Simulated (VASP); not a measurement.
**MgIF: relaxation of cell and atoms with PBE**

The system is MgIF, a slab with vacuum.

```
Mg F I
1.0
     3.35651    0.00000    0.00000
    -1.67825    2.90682    0.00000
     0.00000    0.00000   18.00000
Mg F I
1 1 1
Direct
  0.00000 0.00000 0.50000
  0.33333 0.66667 0.57577
  0.66667 0.33333 0.42423
```

```
Program                : VASP 6.6.1
Task                   : relaxation of cell and atoms
Functional             : PBE
Potentials or basis    : VASP PAW PBE potentials, release 64 (Mg, F, I)
Cutoff                 : 600 eV
k mesh                 : 12 × 12 × 1
Occupations            : fermi-dirac, width 0.02 eV
Spin                   : no spin polarisation
Dipole correction      : yes
Further INCAR settings : ALGO = Normal; EDIFF = 1e-06; IBRION = 2; EDIFFG = -0.005; NSW = 80; ISIF = 3
```

```
Relaxed cell                           : a = 3.722 Å, b = 3.722 Å, c = 13.346 Å, α = 90.00°, β = 90.00°, γ = 120.00°
Space group after relaxing (to 0.05 Å) : P3m1 (No. 156)
Energy gained by relaxing              : 971.3 meV/atom
Ionic steps                            : 56
Band gap on the k mesh                 : 1.44 eV, direct
```

Forces on the atoms (eV/Å):
```
Mg   0.000  0.000  0.000
F    0.000  0.000  0.003
I    0.000  0.000 -0.002
```

The path:
| step | energy change (eV) | largest force (eV/Å) | pressure (GPa) | volume (Å³) |
| --- | --- | --- | --- | --- |
| 1 | 0.0000 | 8.6604 | 8.77 | 175.62 |
| 3 | -2.6790 | 1.3878 | -0.90 | 228.23 |
| 5 | -2.9020 | 0.0476 | 0.18 | 208.59 |
| 7 | -2.9039 | 0.0287 | -0.01 | 210.96 |
| 9 | -2.9041 | 0.0085 | -0.01 | 211.01 |
| 11 | -2.9041 | 0.0257 | 0.00 | 210.92 |
| 13 | -2.9041 | 0.0089 | -0.01 | 210.97 |
| 15 | -2.9041 | 0.0071 | -0.01 | 210.98 |
| 17 | -2.9042 | 0.0095 | 0.00 | 210.64 |
| 19 | -2.9042 | 0.0216 | 0.04 | 209.16 |
| 21 | -2.9042 | 0.0160 | 0.03 | 209.87 |
| 23 | -2.9042 | 0.0146 | 0.02 | 209.99 |
| 25 | -2.9042 | 0.0132 | 0.02 | 209.88 |
| 27 | -2.9043 | 0.0088 | 0.02 | 209.47 |
| 29 | -2.9046 | 0.0087 | 0.01 | 207.81 |
| 31 | -2.9052 | 0.0696 | -0.02 | 201.19 |
| 33 | -2.9053 | 0.0714 | -0.02 | 200.60 |
| 35 | -2.9057 | 0.0786 | -0.03 | 197.96 |
| 37 | -2.9076 | 0.0800 | 0.00 | 187.43 |
| 39 | -2.9116 | 0.0381 | 0.03 | 169.55 |
| 41 | -2.9137 | 0.0479 | 0.04 | 160.10 |
| 43 | -2.9133 | 0.0186 | 0.00 | 164.12 |
| 45 | -2.9137 | 0.0201 | -0.05 | 161.10 |
| 47 | -2.9139 | 0.0115 | -0.01 | 160.19 |
| 49 | -2.9139 | 0.0123 | 0.02 | 160.12 |
| 51 | -2.9139 | 0.0116 | 0.00 | 160.17 |
| 53 | -2.9139 | 0.0052 | 0.00 | 160.17 |
| 55 | -2.9139 | 0.0050 | 0.00 | 160.15 |
| 56 | -2.9139 | 0.0028 | 0.00 | 160.16 |

Final structure:
```
Mg F I
1.0
     3.72242    0.00000    0.00000
    -1.86121    3.22371    0.00000
     0.00000    0.00000   13.34638
Mg F I
1 1 1
Direct
  0.00000 0.00000 0.52619
  0.33333 0.66667 0.58526
  0.66667 0.33333 0.38855
```

Levels at points of the mesh, in eV from the valence-band top:
| k point | band 5 | band 6 | band 7 | band 8 | band 9 | band 10 | band 11 | band 12 |
| --- | --- | --- | --- | --- | --- | --- | --- | --- |
| (0.00, 0.00, 0.00) | -5.28 | -3.28 | 0.00 | 0.00 | 1.44 | 4.16 | 4.57 | 5.68 |
| (0.50, 0.00, 0.00) | -5.31 | -4.10 | -2.22 | -1.13 | 3.24 | 4.95 | 5.21 | 5.81 |

Wall time 19 min on 1 thread of AMD EPYC 9R45 96-Core Processor (Zen 5), with other jobs on the host, peak memory 0.36 GiB.

Caveat: spin-orbit coupling is left out, which moves the levels of the heavy elements.

Refining the calculation:

A setting needs another look in the VASP run above. ISIF = 3 relaxes the whole cell, including the vector across the vacuum. That length has no physical value to relax to, so the relaxed volume means nothing, and if the vacuum shrinks the periodic images begin to interact. Only the in-plane vectors should relax.

So the calculation was run again with this line in the INCAR, all else as before:

```
LATTICE_CONSTRAINTS = .TRUE. .TRUE. .FALSE.
```

|  | first run | second run |
| --- | --- | --- |
| length of the vector across the vacuum (Å) | 13.346 | 18.000 |
| relaxed length of the first cell vector (Å) | 3.722 | 3.722 |
| relaxed length of the second cell vector (Å) | 3.722 | 3.722 |
| gap on the k mesh (eV) | 1.44 | 1.45 |

The first run's third vector and volume are artefacts of the relaxation. The in-plane vectors agree to 0.002 Å, so those stand.

Both runs used VASP 6.6.1, the later one in a build with local bug fixes that don't change this comparison. The second took 5.7 min on one core of an Intel Xeon 6975P-C, on a shared host.

The run was started with:

```sh
cat potpaw_PBE.64/Mg/POTCAR potpaw_PBE.64/F/POTCAR potpaw_PBE.64/I/POTCAR > POTCAR
mpirun -np 1 vasp_std > vasp.out
```
